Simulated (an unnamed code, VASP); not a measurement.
**ZrTeSe in two plane-wave programs**

One calculation is typed for both programs; each brings its own data sets. How far apart do they land? The cell is taken from a series of runs on this material, whose earlier steps may have relaxed, scaled, displaced or heated it; both programs get it as it stands.

Main program and level: unnamed code; plane waves, with VASP 6.6.1 beside it; PBE.

## 1. The starting structure

The cell holds 3 atoms: 1 Zr, 1 Se and 1 Te. Its edges and angles: a = 3.889 Å, b = 3.889 Å, c = 30.000 Å, α = 90.0°, β = 90.0°, γ = 120.0°. Vacuum lies along c.

Coordinates:

```
Zr Se Te
1.0
     3.88898    0.00000    0.00000
    -1.94449    3.36796    0.00000
     0.00000    0.00000   30.00000
Zr Se Te
1 1 1
Direct
  0.00000 0.00000 0.33674
  0.33333 0.66667 0.38608
  0.66667 0.33333 0.27386
```

## 2. VASP: zone-centre phonons, PBE, pair 1

Second derivatives magnify differences that forces hide, and they need a tight electronic threshold.

Lines of VASP's logs that name or quote its potential files are left out.

File INCAR:

```
SYSTEM = ZrTeSe
PREC = Accurate
ENCUT = 500
EDIFF = 1E-08
NELM = 120
ISMEAR = 1
SIGMA = 0.2
LREAL = .FALSE.
ALGO = Normal
GGA = PE
NBANDS = 18
LASPH = .TRUE.
LORBIT = 11
LWAVE = .FALSE.
LCHARG = .FALSE.
ISIF = 2
LDIPOL = .TRUE.
IDIPOL = 3
DIPOL = 0.5 0.5 0.332
LVHAR = .TRUE.
IBRION = 8
GGA_COMPAT = .FALSE.
NELMDL = -8
KPAR = 2
```

File POSCAR:

```
ZrTeSe
1.0
    3.8889826561      0.0000000000      0.0000000000
   -1.9444913281      3.3679577751      0.0000000000
    0.0000000000      0.0000000000     30.0000000000
Zr Se Te
1 1 1
Direct
    0.0000000000      0.0000000000      0.3367355021
    0.3333333333      0.6666666667      0.3860760934
    0.6666666667      0.3333333333      0.2738550712
```

File KPOINTS:

```
Automatic mesh
0
Gamma
12 12 1
0 0 0
```

PAW data sets: Zr_sv, Se and Te (PBE family, release 64).

Command:

```console
mpirun -np 2 vasp_std
```

Numbers of over 12 decimals in the logs are rounded to 6 here.

What it wrote:

```text
[banner, memory and clock lines left out]
running    2 mpi-ranks, on    1 nodes
 distrk:  each k-point on    1 cores,    2 groups
 distr:  one band on    1 cores,    1 groups

 POSCAR found type information on POSCAR ZrSeTe
 POSCAR found :  3 types and       3 ions
 LDA part: xc-table for (Slater+PW92), standard interpolation
 POSCAR, INCAR and KPOINTS ok, starting setup
 FFT: planning ... GRIDC
 FFT: planning ... GRID_SOFT
 FFT: planning ... GRID
 WAVECAR not read
 entering main loop
       N       E                     dE             d eps       ncg     rms          rms(c)
DAV:   1     0.159568019644E+03    0.15957E+03   -0.93935E+03   876   0.916E+02
DAV:   2    -0.669067914071E+00   -0.16024E+03   -0.15704E+03   958   0.201E+02
DAV:   3    -0.188112387484E+02   -0.18142E+02   -0.18086E+02  1202   0.630E+01
DAV:   4    -0.199045474908E+02   -0.10933E+01   -0.10909E+01  1048   0.118E+01
DAV:   5    -0.199306535050E+02   -0.26106E-01   -0.26085E-01  1046   0.220E+00
DAV:   6    -0.199311263311E+02   -0.47283E-03   -0.47275E-03  1008   0.304E-01
DAV:   7    -0.199311378028E+02   -0.11472E-04   -0.11471E-04  1100   0.428E-02
DAV:   8    -0.199311381646E+02   -0.36181E-06   -0.36160E-06  1032   0.702E-03    0.122E+01
DAV:   9    -0.186192078086E+02    0.13119E+01   -0.58230E+00   752   0.120E+01    0.570E+00
DAV:  10    -0.185494194499E+02    0.69788E-01   -0.99314E-01   890   0.443E+00    0.233E+00
DAV:  11    -0.185295756755E+02    0.19844E-01   -0.19199E-01   928   0.217E+00    0.833E-01
DAV:  12    -0.185289454568E+02    0.63022E-03   -0.14747E-02   950   0.771E-01    0.292E-01
DAV:  13    -0.185279097020E+02    0.10358E-02   -0.23614E-03  1008   0.336E-01    0.115E-01
DAV:  14    -0.185274994092E+02    0.41029E-03   -0.78295E-04   992   0.151E-01    0.678E-02
[...]
DAV:  23    -0.185278195328E+02   -0.70363E-05   -0.13931E-07   830   0.105E-03    0.275E-04
DAV:  24    -0.185278254740E+02   -0.59412E-05   -0.19273E-07   800   0.100E-03    0.256E-04
DAV:  25    -0.185278269183E+02   -0.14443E-05   -0.90718E-09   776   0.315E-04    0.136E-04
DAV:  26    -0.185278288066E+02   -0.18883E-05   -0.45523E-08   760   0.448E-04    0.104E-04
DAV:  27    -0.185278290785E+02   -0.27186E-06   -0.69276E-10   776   0.132E-04    0.615E-05
DAV:  28    -0.185278292381E+02   -0.15963E-06    0.19552E-10   652   0.815E-05    0.276E-05
DAV:  29    -0.185278292685E+02   -0.30359E-07    0.96988E-10   632   0.393E-05    0.174E-05
DAV:  30    -0.185278292754E+02   -0.69808E-08    0.10832E-09   530   0.156E-05
   1 F= -.18527829E+02 E0= -.18528120E+02  d E =0.872856E-03
 Linear response reoptimize wavefunctions to high precision
DAV:   1    -0.185278292838E+02   -0.83287E-08    0.10245E-09   612   0.172E-05
DAV:   2    -0.185278292838E+02    0.81855E-11    0.10592E-09   514   0.370E-06
DAV:   3    -0.185278292837E+02    0.60936E-10    0.10774E-09   470   0.168E-06
 Linear response DOF=           6
 Linear response progress:
  Degree of freedom:   1/  6
       N       E                     dE             d eps       ncg     rms          rms(c)
RMM:   1    -0.717090629672E+00   -0.71709E+00    0.32746E+00  2761   0.154E+01
RMM:   2    -0.665902237683E+00    0.51188E-01   -0.26337E-01  4346   0.312E+00    0.207E-01
RMM:   3    -0.668191021594E+00   -0.22888E-02   -0.39492E-02  4984   0.958E-01    0.846E-02
RMM:   4    -0.670660805315E+00   -0.24698E-02   -0.69565E-03  6566   0.320E-01    0.532E-02
RMM:   5    -0.671139198711E+00   -0.47839E-03   -0.92415E-04  6618   0.114E-01    0.219E-02
RMM:   6    -0.671111370727E+00    0.27828E-04   -0.12933E-04  6908   0.533E-02    0.283E-03
RMM:   7    -0.671087167915E+00    0.24203E-04   -0.43426E-05  7102   0.279E-02    0.171E-03
RMM:   8    -0.671082221620E+00    0.49463E-05   -0.20593E-05  7269   0.174E-02    0.842E-04
RMM:   9    -0.671091769905E+00   -0.95483E-05   -0.12203E-05  7336   0.117E-02    0.378E-04
RMM:  10    -0.671094725467E+00   -0.29556E-05   -0.78891E-06  7316   0.808E-03    0.197E-04
RMM:  11    -0.671095642369E+00   -0.91690E-06   -0.69611E-06  7393   0.615E-03    0.231E-04
RMM:  12    -0.671095136618E+00    0.50575E-06   -0.57795E-06  7253   0.487E-03    0.307E-04
RMM:  13    -0.671095682954E+00   -0.54634E-06   -0.42031E-06  6941   0.399E-03    0.240E-04
[...]
RMM:  23    -0.776527944140E+00   -0.10522E-06   -0.87190E-08  1808   0.337E-04    0.103E-05
RMM:  24    -0.776528080508E+00   -0.13637E-06    0.47051E-08  1784   0.291E-04    0.755E-06
RMM:  25    -0.776528189307E+00   -0.10880E-06   -0.33828E-08  1791   0.253E-04    0.342E-06
RMM:  26    -0.776528305482E+00   -0.11617E-06    0.22165E-09  1767   0.221E-04    0.113E-06
RMM:  27    -0.776528356927E+00   -0.51445E-07   -0.83189E-08  1759   0.194E-04    0.102E-06
RMM:  28    -0.776528367358E+00   -0.10430E-07    0.32630E-08  1660   0.172E-04    0.259E-06
RMM:  29    -0.776528368384E+00   -0.10259E-08   -0.54933E-08  1511   0.153E-04    0.457E-06
 first order change of Fermi-energy   0.11442E+01
 force on displaced ion       1 direction 3 :   0.000  -0.000 -36.260
 Linear response progress:
  Degree of freedom:   3/  6
       N       E                     dE             d eps       ncg     rms          rms(c)
RMM:   1    -0.881946031958E-01   -0.88195E-01   -0.12392E-02  6888   0.125E+00
[...]
force on displaced ion       2 direction 1 :  -4.061   0.001   0.001
 Linear response progress:
  Degree of freedom:   4/  6
       N       E                     dE             d eps       ncg     rms          rms(c)
RMM:   1    -0.126893801880E+00   -0.12689E+00   -0.47298E-02  1748   0.143E+00
RMM:   2    -0.109876732820E+00    0.17017E-01   -0.88447E-03  1353   0.445E-01    0.225E-01
RMM:   3    -0.107571392862E+00    0.23053E-02   -0.74744E-03  1273   0.297E-01    0.170E-01
RMM:   4    -0.106983359742E+00    0.58803E-03   -0.53433E-04  1213   0.125E-01    0.731E-02
RMM:   5    -0.107133537660E+00   -0.15018E-03   -0.19690E-04  1506   0.522E-02    0.334E-02
RMM:   6    -0.107241216036E+00   -0.10768E-03   -0.61153E-05  1586   0.267E-02    0.154E-02
RMM:   7    -0.107333434543E+00   -0.92219E-04   -0.17521E-05  1559   0.161E-02    0.297E-03
RMM:   8    -0.107357870052E+00   -0.24436E-04   -0.34571E-06  1661   0.770E-03    0.164E-03
RMM:   9    -0.107397610876E+00   -0.39741E-04    0.20966E-06  1504   0.506E-03    0.107E-03
RMM:  10    -0.107418730386E+00   -0.21120E-04    0.31621E-06  1593   0.298E-03    0.432E-04
RMM:  11    -0.107432376637E+00   -0.13646E-04   -0.86264E-07  1550   0.220E-03    0.250E-04
RMM:  12    -0.107433596143E+00   -0.12195E-05    0.34099E-07  1706   0.118E-03    0.170E-04
RMM:  13    -0.107434370826E+00   -0.77468E-06    0.97094E-07  1574   0.941E-04    0.105E-04
RMM:  14    -0.107433576634E+00    0.79419E-06    0.18579E-06  1660   0.526E-04    0.913E-05
[...]
RMM:  19    -0.107430599992E+00    0.39461E-07    0.10517E-07  1637   0.523E-05    0.580E-06
RMM:  20    -0.107430547406E+00    0.52586E-07    0.29368E-08  1600   0.388E-05    0.226E-06
RMM:  21    -0.107430600102E+00   -0.52696E-07    0.67685E-10  1635   0.275E-05    0.162E-06
RMM:  22    -0.107430633212E+00   -0.33110E-07   -0.33059E-09  1602   0.215E-05    0.115E-06
RMM:  23    -0.107430725272E+00   -0.92060E-07    0.12293E-08  1502   0.195E-05    0.917E-07
RMM:  24    -0.107430750296E+00   -0.25023E-07   -0.58971E-09  1490   0.171E-05    0.930E-07
RMM:  25    -0.107430799601E+00   -0.49306E-07    0.16629E-08  1420   0.167E-05    0.330E-07
RMM:  26    -0.107430802192E+00   -0.25902E-08   -0.14918E-08  1216   0.155E-05    0.248E-07
 first order change of Fermi-energy  -0.13808E+01
 force on displaced ion       2 direction 3 :  -0.000   0.000  -1.444
 Linear response progress:
  Degree of freedom:   5/  6
       N       E                     dE             d eps       ncg     rms          rms(c)
RMM:   1    -0.460354293786E-01   -0.46035E-01   -0.94700E-03  6609   0.816E-01
RMM:   2    -0.428800800482E-01    0.31553E-02   -0.59575E-03  5463   0.287E-01    0.665E-02
RMM:   3    -0.430127753056E-01   -0.13270E-03   -0.56671E-04  5612   0.947E-02    0.442E-02
RMM:   4    -0.431074248914E-01   -0.94650E-04   -0.14810E-04  6046   0.401E-02    0.295E-02
RMM:   5    -0.432653022581E-01   -0.15788E-03   -0.43743E-05  5503   0.304E-02    0.415E-03
RMM:   6    -0.432617992167E-01    0.35030E-05   -0.11529E-05  6243   0.111E-02    0.274E-03
RMM:   7    -0.432630485133E-01   -0.12493E-05   -0.46751E-06  6612   0.543E-03    0.826E-04
RMM:   8    -0.432611588990E-01    0.18896E-05   -0.10191E-06  6773   0.245E-03    0.385E-04
RMM:   9    -0.432622635176E-01   -0.11046E-05   -0.19199E-06  6812   0.135E-03    0.211E-04
RMM:  10    -0.432624512031E-01   -0.18769E-06    0.13488E-06  6988   0.715E-04    0.145E-04
RMM:  11    -0.432627959149E-01   -0.34471E-06   -0.62148E-07  6649   0.441E-04    0.305E-05
RMM:  12    -0.432627540814E-01    0.41834E-07    0.44343E-07  6933   0.250E-04    0.300E-05
RMM:  13    -0.432627922890E-01   -0.38208E-07   -0.23698E-07  7066   0.146E-04    0.207E-05
RMM:  14    -0.432628037507E-01   -0.11462E-07    0.13236E-07  7171   0.871E-05    0.193E-05
RMM:  15    -0.432628468275E-01   -0.43077E-07   -0.84094E-08  6428   0.585E-05    0.525E-06
RMM:  16    -0.432628625172E-01   -0.15690E-07    0.43384E-08  6857   0.384E-05    0.741E-07
RMM:  17    -0.432628674875E-01   -0.49704E-08   -0.41226E-08  6898   0.248E-05    0.145E-06
 first order change of Fermi-energy   0.25492E-03
 force on displaced ion       3 direction 1 :  -2.436   0.000  -0.001
 Linear response progress:
  Degree of freedom:   6/  6
       N       E                     dE             d eps       ncg     rms          rms(c)
RMM:   1    -0.885494809406E-01   -0.88549E-01   -0.39934E-02  1770   0.115E+00
RMM:   2    -0.741100106332E-01    0.14439E-01   -0.76550E-03  1395   0.404E-01    0.243E-01
RMM:   3    -0.717377643753E-01    0.23722E-02   -0.78969E-03  1275   0.273E-01    0.113E-01
RMM:   4    -0.711262887043E-01    0.61148E-03   -0.58519E-04  1221   0.120E-01    0.761E-02
RMM:   5    -0.711913875106E-01   -0.65099E-04   -0.17515E-04  1522   0.491E-02    0.560E-02
RMM:   6    -0.712851107257E-01   -0.93723E-04   -0.56172E-05  1481   0.313E-02    0.244E-02
RMM:   7    -0.713879616574E-01   -0.10285E-03   -0.26993E-05  1484   0.213E-02    0.381E-03
RMM:   8    -0.714377772394E-01   -0.49816E-04   -0.53313E-06  1648   0.993E-03    0.265E-03
RMM:   9    -0.714814828408E-01   -0.43706E-04   -0.76315E-06  1580   0.543E-03    0.187E-03
RMM:  10    -0.715101873627E-01   -0.28705E-04   -0.66642E-06  1530   0.382E-03    0.549E-04
RMM:  11    -0.715284363833E-01   -0.18249E-04   -0.34859E-06  1540   0.254E-03    0.661E-04
RMM:  12    -0.715344909706E-01   -0.60546E-05   -0.30413E-06  1618   0.159E-03    0.211E-04
RMM:  13    -0.715367270149E-01   -0.22360E-05   -0.27448E-06  1610   0.114E-03    0.243E-04
RMM:  14    -0.715366069852E-01    0.12003E-06   -0.14943E-06  1655   0.657E-04    0.114E-04
[...]
RMM:  20    -0.715329914843E-01    0.46400E-07   -0.88074E-08  1636   0.389E-05    0.659E-06
RMM:  21    -0.715330116224E-01   -0.20138E-07   -0.63766E-08  1681   0.239E-05    0.655E-06
RMM:  22    -0.715330707696E-01   -0.59147E-07   -0.14458E-08  1617   0.161E-05    0.271E-06
RMM:  23    -0.715331248609E-01   -0.54091E-07   -0.34624E-08  1670   0.112E-05    0.285E-06
RMM:  24    -0.715332061365E-01   -0.81276E-07   -0.21289E-09  1471   0.104E-05    0.250E-06
RMM:  25    -0.715332332982E-01   -0.27162E-07   -0.17528E-08  1430   0.827E-06    0.575E-07
RMM:  26    -0.715332492213E-01   -0.15923E-07    0.36680E-10  1275   0.730E-06    0.223E-07
RMM:  27    -0.715332522579E-01   -0.30366E-08   -0.37212E-09  1105   0.682E-06    0.208E-07
 first order change of Fermi-energy  -0.69770E+00
 force on displaced ion       3 direction 3 :   0.000   0.000  -1.854
 Linear response finished
```

From OUTCAR (step 2):

```text
ion  position               nearest neighbor table
   1  0.000  0.000  0.337-   2 2.69   2 2.69   2 2.69   3 2.93   3 2.93   3 2.93
   2  0.333  0.667  0.386-   1 2.69   1 2.69   1 2.69
   3  0.667  0.333  0.274-   1 2.93   1 2.93   1 2.93

  LATTYP: Found a hexagonal cell.
 ALAT       =     3.8889826561
 C/A-ratio  =     7.7140997152

 Subroutine GETGRP returns: Found  6 space group operations
 (whereof  6 operations were pure point group operations)

The static configuration has the point symmetry C_3v.

 Found     19 irreducible k-points:

   k-points           NKPTS =     19   k-points in BZ     NKDIM =     19   number of bands    NBANDS=     18

   dimension x,y,z NGX =    28 NGY =   28 NGZ =  224
   dimension x,y,z NGXF=    56 NGYF=   56 NGZF=  448

   ENCUT  =  500.0 eV  36.75 Ry    6.06 a.u.   7.09  7.09 54.70*2*pi/ulx,y,z

   NELECT =      24.0000    total number of electrons

 k-points in reciprocal lattice and weights: Automatic mesh
   0.00000000  0.00000000  0.00000000       0.007
   0.08333333 -0.00000000  0.00000000       0.042
   0.16666667 -0.00000000  0.00000000       0.042
   0.25000000 -0.00000000  0.00000000       0.042
   0.33333333 -0.00000000  0.00000000       0.042
   0.41666667  0.00000000  0.00000000       0.042
   0.50000000 -0.00000000  0.00000000       0.021
   0.08333333  0.08333333  0.00000000       0.042
   0.16666667  0.08333333  0.00000000       0.083
[...]
0.33333333  0.25000000  0.00000000       0.083
   0.33333333  0.33333333  0.00000000       0.014

 dipolmoment           0.000000      0.000000      0.000846 electrons x Angstroem

 average (electrostatic) potential at core
       1 -87.4336       2 -60.8353       3 -96.5433

  Total        0.0247714      0.0247714      0.0374762     -0.0000000      0.0000000      0.0000000
  in kB        0.1010037      0.1010037      0.1528067     -0.0000000      0.0000000      0.0000000
  external PRESSURE =       0.1182714 kB  Pullay stress =       0.0000000 kB

  energy-cutoff  :      500.00
  volume of cell :      392.94
      direct lattice vectors                 reciprocal lattice vectors
     3.888982656  0.000000000  0.000000000     0.257136657  0.148457918  0.000000000
    -1.944491328  3.367957775  0.000000000     0.000000000  0.296915836  0.000000000
     0.000000000  0.000000000 30.000000000     0.000000000  0.000000000  0.033333333

 POSITION                                       TOTAL-FORCE (eV/Angst)
 -----------------------------------------------------------------------------------
      0.00000      0.00000     10.10207        -0.000000      0.000000     -0.002173
     -0.00000      2.24531     11.58228         0.000000     -0.000000      0.015207
      1.94449      1.12265      8.21565         0.000000      0.000000     -0.013033
 -----------------------------------------------------------------------------------
    total drift:                               -0.000000      0.000000      0.000030

 Eigenvectors and eigenvalues of the dynamical matrix
 ----------------------------------------------------

   1 f  =   10.090337 THz    63.399455 2PiTHz  336.577401 cm-1    41.730260 meV
             X         Y         Z           dx          dy          dz
      0.000000  0.000000 10.102065     0.000000    0.000000   -0.980190
     -0.000000  2.245305 11.582283    -0.000000   -0.000000    0.155546
      1.944491  1.122653  8.215652    -0.000000   -0.000000    0.122610

   2 f  =    4.594975 THz    28.871077 2PiTHz  153.271857 cm-1    19.003280 meV
             X         Y         Z           dx          dy          dz
      0.000000  0.000000 10.102065    -0.000000    0.000000    0.023293
     -0.000000  2.245305 11.582283    -0.000000   -0.000000    0.705289
      1.944491  1.122653  8.215652    -0.000000    0.000000   -0.708537

   3 f  =    4.306334 THz    27.057492 2PiTHz  143.643828 cm-1    17.809557 meV
             X         Y         Z           dx          dy          dz
      0.000000  0.000000 10.102065     0.253739   -0.530553   -0.000000
     -0.000000  2.245305 11.582283    -0.344214    0.719731   -0.000000
      1.944491  1.122653  8.215652     0.057294   -0.119799   -0.000000

   4 f  =    4.306334 THz    27.057492 2PiTHz  143.643828 cm-1    17.809557 meV
             X         Y         Z           dx          dy          dz
      0.000000  0.000000 10.102065    -0.530553   -0.253739   -0.000000
     -0.000000  2.245305 11.582283     0.719731    0.344214    0.000000
      1.944491  1.122653  8.215652    -0.119799   -0.057294    0.000000

   5 f  =    2.802347 THz    17.607662 2PiTHz   93.476218 cm-1    11.589569 meV
             X         Y         Z           dx          dy          dz
      0.000000  0.000000 10.102065    -0.255205    0.533610    0.000000
     -0.000000  2.245305 11.582283    -0.134739    0.281728   -0.000000
      1.944491  1.122653  8.215652     0.320733   -0.670623   -0.000000

   6 f  =    2.802347 THz    17.607662 2PiTHz   93.476218 cm-1    11.589569 meV
             X         Y         Z           dx          dy          dz
      0.000000  0.000000 10.102065    -0.533610   -0.255205   -0.000000
     -0.000000  2.245305 11.582283    -0.281728   -0.134739   -0.000000
      1.944491  1.122653  8.215652     0.670623    0.320733   -0.000000

   7 f/i=    0.008246 THz     0.051813 2PiTHz    0.275065 cm-1     0.034104 meV
             X         Y         Z           dx          dy          dz
      0.000000  0.000000 10.102065    -0.532090   -0.145402   -0.000000
     -0.000000  2.245305 11.582283    -0.497491   -0.135947    0.000000
      1.944491  1.122653  8.215652    -0.632375   -0.172806    0.000000

   8 f/i=    0.008246 THz     0.051813 2PiTHz    0.275065 cm-1     0.034104 meV
             X         Y         Z           dx          dy          dz
      0.000000  0.000000 10.102065    -0.145402    0.532090    0.000000
     -0.000000  2.245305 11.582283    -0.135947    0.497491    0.000000
      1.944491  1.122653  8.215652    -0.172806    0.632375    0.000000

   9 f/i=    4.214657 THz    26.481472 2PiTHz  140.585828 cm-1    17.430413 meV
             X         Y         Z           dx          dy          dz
      0.000000  0.000000 10.102065    -0.000000   -0.000000    0.196686
     -0.000000  2.245305 11.582283    -0.000000    0.000000    0.691645
      1.944491  1.122653  8.215652     0.000000   -0.000000    0.694940

 ELASTIC MODULI CONTR FROM IONIC RELAXATION (kBar)
 Direction    XX          YY          ZZ          XY          YZ          ZX
 --------------------------------------------------------------------------------
 XX         -81.2919    -47.8831   -114.8320      0.0000     41.3995     -0.0000
 YY         -47.8831    -81.2919   -114.8320      0.0000    -41.3995      0.0000
 ZZ        -114.8320   -114.8320   -205.8816      0.0000     -0.0000      0.0000
 XY           0.0000      0.0000      0.0000    -16.7044      0.0000     37.0570
 YZ          41.3995    -41.3995     -0.0000      0.0000   -114.9729      0.0000
 ZX          -0.0000      0.0000      0.0000     37.0570      0.0000    -88.3137
 --------------------------------------------------------------------------------

 vacuum level on the upper side and lower side of the slab         2.277         2.265
```

Energies printed during the response cycles are not total energies of the cell.

## Rerun: the dipole correction in a response run

The input of VASP's phonon run in step 2 combines linear response (IBRION = 8) with the dipole correction (LDIPOL). VASP doesn't warn of that, but in this version the combination can spoil the modes that move atoms along the normal. The modes show it: a free slab can be moved in any direction at no cost, so three of them must be zero, yet only two lie within 10 cm⁻¹ of zero.

The rerun leaves the dipole correction out. Changes to INCAR:

```diff
-LDIPOL = .TRUE.
-IDIPOL = 3
-DIPOL = 0.5 0.5 0.332
-LVHAR = .TRUE.
-KPAR = 2
+KPAR = 8
```

KPAR shares the k points among the ranks. The runs side by side:

| run | LDIPOL |
| --- | --- |
| first run | on |
| rerun | off |
| finite displacements | on |

The modes in cm⁻¹, with imaginary ones negative and each column sorted, so that a row need not be the same vibration throughout:

| no. | first run | rerun | finite displacements |
| --- | --- | --- | --- |
| 1 | -140.6 | 0.0 | 0.0 |
| 2 | -0.3 | 0.0 | 0.0 |
| 3 | -0.3 | 0.0 | 0.0 |
| 4 | 93.5 | 93.3 | 93.3 |
| 5 | 93.5 | 93.3 | 93.3 |
| 6 | 143.6 | 143.4 | 143.4 |
| 7 | 143.6 | 143.4 | 143.4 |
| 8 | 153.3 | 153.8 | 153.8 |
| 9 | 336.6 | 236.3 | 236.5 |

Finite displacements (IBRION = 6) are an independent check, and do work with the dipole correction. Row by row, the rerun and that check differ by at most 0.3 cm⁻¹. The first run was on 2 MPI ranks of Intel Xeon 6975P-C (Granite Rapids), shared host. The new runs used another build of VASP 6.6.1, on 8 MPI ranks of AMD EPYC (Zen 4) in a virtual machine, shared host.

Row by row, the first run and the rerun differ most at no. 1 (-140.6 against 0.0 cm⁻¹) and no. 9 (336.6 against 236.3 cm⁻¹). The new values replace the first ones. The other numbers above are still those of the first settings.

(Part 1 of 2 ends here.)

[Lines on the potential files, build, host, timing and source positions are cut from VASP's logs without a mark.]

[Logs are printed without paths, hosts, clocks, repeated set-up lines and the standing remarks that a program may print on its own settings, such as how far it seeks lower states.]

[Hosts, paths, dates, database ids (printed as entryN), source tags and the programs' standing remarks are cut or masked in the printed files.]

[VASP runs that did not converge can be left out without a line of their own.]
